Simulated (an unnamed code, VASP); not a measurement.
# One calculation of MgO, two programs

The input INCAR:

```
PREC     = Accurate       # precision mode
ENCUT    = 600            # plane-wave cutoff, eV
EDIFF    = 1E-6           # SCF threshold, eV
ISMEAR   = 0              # smearing method
SIGMA    = 0.05           # smearing width, eV
LREAL    = F              # projectors in reciprocal space
LASPH    = T              # aspherical terms in the spheres
NELM     = 120            # most SCF steps
ALGO     = Normal         # electronic algorithm
ISIF     = 2              # what is computed and relaxed
LWAVE    = F              # write WAVECAR
LCHARG   = F              # write CHGCAR
NBANDS   = 15             # bands
GGA_COMPAT= F
```

KPOINTS

```
Automatic mesh
0
Gamma
  10 10 10
```

Contents of POSCAR:

```
MgO
1.0
    0.0000000000      2.1351500000      2.1351500000
    2.1351500000      0.0000000000      2.1351500000
    2.1351500000      2.1351500000      0.0000000000
Mg O
1 1
Direct
    0.0000000000      0.0000000000      0.0000000000
    0.5146359741      0.5146359741      0.4853640259
```

Input for the unnamed code:

```yaml
crystal:
  lattice:
    - [0.0, 2.13515, 2.13515]
    - [2.13515, 0.0, 2.13515]
    - [2.13515, 2.13515, 0.0]
  atoms:
    - { symbol: Mg, position: [0.0, 0.0, 0.0] }
    - { symbol: O, position: [0.5146359741, 0.5146359741, 0.4853640259] }
basis:
  ecutwfc: 420
kpoints:
  mp_grid: { grid: [10, 10, 10] }
hamiltonian:
  xc: lda
scf:
  occupations: { method: gaussian, width: 0.05 }
output:
  forces: true
  stress: true
  eigenvalues: true
```

Change from the starting cell: all O atoms moved +0.062 Å, as atom 2 along Cartesian [0 0 1].

Alike in both runs: task single point; functional LDA; k mesh 10 × 10 × 10; occupations gaussian, width 0.05 eV; no spin polarisation.

```csv
,VASP,unnamed code
version,VASP 6.6.1,unnamed code
potentials or method,"VASP PAW LDA potentials, release 64 (Mg_sv, O), cutoff 600 eV","scalar-relativistic, plane waves, PAW"
valence electrons in the cell,16,16
```

```tsv
	VASP	unnamed code	unnamed code less VASP
gap on the k mesh at the Fermi level (eV)	4.29	4.26	-0.026
least direct gap on the mesh (eV)	4.29	4.26	-0.026
rms of the force components (eV/Å)	0.154	0.147	-0.0075
```

LDA's correlation is that of Perdew and Zunger in VASP and of Perdew and Wang (1992) in the unnamed code. Atom by atom the forces differ by 0.007 eV/Å (rms over components).

Noted on VASP's run: the cutoff is short for stress, so the pressure is rough.

A closer look at the VASP input:

A setting needs another look in the VASP run above. ENCUT = 600 eV leaves little margin over the default cutoff (ENMAX) of the Mg_sv potential. An incomplete basis shows most in the stress, where it acts as a false pressure (Pulay stress), and so also in a relaxed cell. The usual choice for stresses is about 1.3 times the largest ENMAX.

The run was repeated with this line in the INCAR, all else as before:

```
ENCUT = 650
```

|  | first run | second run |
| --- | --- | --- |
| pressure (GPa) | -11.11 | -11.45 |
| gap on the k mesh (eV) | 4.29 | 4.29 |
| largest force on an atom (eV/Å) | 0.267 | 0.266 |

With the change the pressure falls by 0.34 GPa. As far as this setting goes, the second run's values are the better ones. The other settings and the input cell are as before, and weren't tested.

Both runs used VASP 6.6.1, the later one in a build with local bug fixes that don't change this comparison.

Launch command of the VASP run:

```sh
cat potpaw_LDA.64/Mg_sv/POTCAR potpaw_LDA.64/O/POTCAR > POTCAR
mpirun -np 1 vasp_std > vasp.out
```
